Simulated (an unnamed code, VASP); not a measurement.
**One calculation of ZrAl3N4, two programs**

The input INCAR:

```
SYSTEM = ZrAl3N4
ALGO = Normal
EDIFF = 1E-7
EDIFFG = -0.04
ENCUT = 600
GGA = PE
IBRION = 2
ISIF = 3
ISMEAR = 0
LASPH = .True.
LCHARG = .False.
LREAL = .False.
LWAVE = .False.
NELM = 60
NSW = 90
PREC = Accurate
SIGMA = 0.1
```

Contents of KPOINTS:

```
k-points
0
Gamma
  4 4 4
  0 0 0
```

File POSCAR:

```
ZrAl3N4
1.0
    4.7163717700      0.0000000000      0.0000000000
    0.0000000000      4.7163717700      0.0000000000
    0.0000000000      0.0000000000      4.7163717700
Zr Al N
1 3 4
Direct
    0.5000000000      0.5000000000      0.5000000000
    0.0000000000      0.5000000000      0.0000000000
    0.5000000000      0.0000000000      0.0000000000
    0.0000000000      0.0000000000      0.5000000000
    0.0000000000      0.0000000000      0.0000000000
    0.5000000000      0.0000000000      0.5000000000
    0.0000000000      0.5000000000      0.5000000000
    0.5000000000      0.5000000000      0.0000000000
```

Input for the unnamed code:

```yaml
crystal:
  lattice:
    - [4.71637177, 0.0, 0.0]
    - [0.0, 4.71637177, 0.0]
    - [0.0, 0.0, 4.71637177]
  atoms:
    - { symbol: Zr, position: [0.5, 0.5, 0.5] }
    - { symbol: Al, position: [0.0, 0.5, 0.0] }
    - { symbol: Al, position: [0.5, 0.0, 0.0] }
    - { symbol: Al, position: [0.0, 0.0, 0.5] }
    - { symbol: "N", position: [0.0, 0.0, 0.0] }
    - { symbol: "N", position: [0.5, 0.0, 0.5] }
    - { symbol: "N", position: [0.0, 0.5, 0.5] }
    - { symbol: "N", position: [0.5, 0.5, 0.0] }
basis:
  ecutwfc: 420
kpoints:
  mp_grid: { grid: [4, 4, 4] }
hamiltonian:
  xc: pbe
scf:
  occupations: { method: gaussian, width: 0.1 }
  lower_state_search: "off"
output:
  forces: true
  stress: true
  eigenvalues: true
relax:
  adjacent_minimum: "off"
  f_tol: 0.04
  max_steps: 70
  cell: { stress_tol: 0.4 }
```

Alike in both runs: task relaxation of cell and atoms; functional PBE; k mesh 4 × 4 × 4; occupations gaussian, width 0.1 eV; no spin polarisation.

|  | VASP | unnamed code |
| --- | --- | --- |
| version | VASP 6.6.1 | unnamed code |
| potentials or method | VASP PAW PBE potentials, release 64 (Zr_sv, Al, N), cutoff 600 eV | scalar-relativistic, plane waves, PAW |
| valence electrons in the cell | 41 | 41 |

VASP gave:

| Quantity | Value |
| --- | --- |
| gap on the k mesh at the Fermi level, each at its own relaxed structure (eV) | none |
| relaxed volume (Å³/atom) | 9.90 |
| relaxed cell length with the largest relative difference (Å) | 4.294 |

Question: Estimate the unnamed code's values.

Answer: gap on the k mesh at the Fermi level, each at its own relaxed structure (eV): none; relaxed volume (Å³/atom): 9.92; relaxed cell length with the largest relative difference (Å): 4.298.

A gap of «none» marks a metal or a gap that the smearing closes.

Noted on VASP's run: the volume moved by over 15 %; too few bands were computed for a metal, which may touch its energy and stress.

Run times:

- unnamed code: 9.4 s of wall time on 1 thread of an Intel Xeon 6975P-C (Granite Rapids), started by `dft run input.yaml --threads 1 --pin off --max-ram 2560MiB --backend cpu --events-out ev --progress --plain --runs-dir out`.

Each run was timed once on a shared host, so it is rough. The unnamed code's time covers its whole relaxation, of 8 steps. The unnamed code was a development build. These times show the scale of the cost.

A closer look at the VASP input:

There is a warning in the output of the VASP run above:

```
Your highest band is occupied at some k-points! Unless you are
performing a calculation for an insulator or semiconductor, without
unoccupied bands, you have included TOO FEW BANDS!! Please increase
the parameter NBANDS in file INCAR to ensure that the highest band
is unoccupied at all k-points. It is always recommended to include
a few unoccupied bands to accelerate the convergence of
molecular-dynamics runs (even for insulators or semiconductors),
since the presence of unoccupied bands improves wavefunction
prediction and helps to suppress 'band-crossings'.
```

With 25 bands the highest one wasn't always empty. A run without an empty band can't tell whether further states should be occupied, and if they should, its results are off.

So the calculation was run again with this line in the INCAR, all else as before:

```
NBANDS = 35
```

The warning no longer appears.

|  | first run | second run |
| --- | --- | --- |
| energy per atom, σ → 0 (eV) | -7.6095 | -7.6124 |
| relaxed volume per atom (Å³) | 9.90 | 9.91 |
| relaxed length of the first cell vector (Å) | 4.294 | 4.296 |

With the change the energy per atom falls by 0.0029 eV. As far as this setting goes, the second run's values are the better ones. But the second run ends far from its input cell, whose plane waves it kept, so it should be relaxed again from there. The other settings and the input cell are as before, and weren't tested.

Both runs used VASP 6.6.1, the later one in a build with local bug fixes that don't change this comparison.
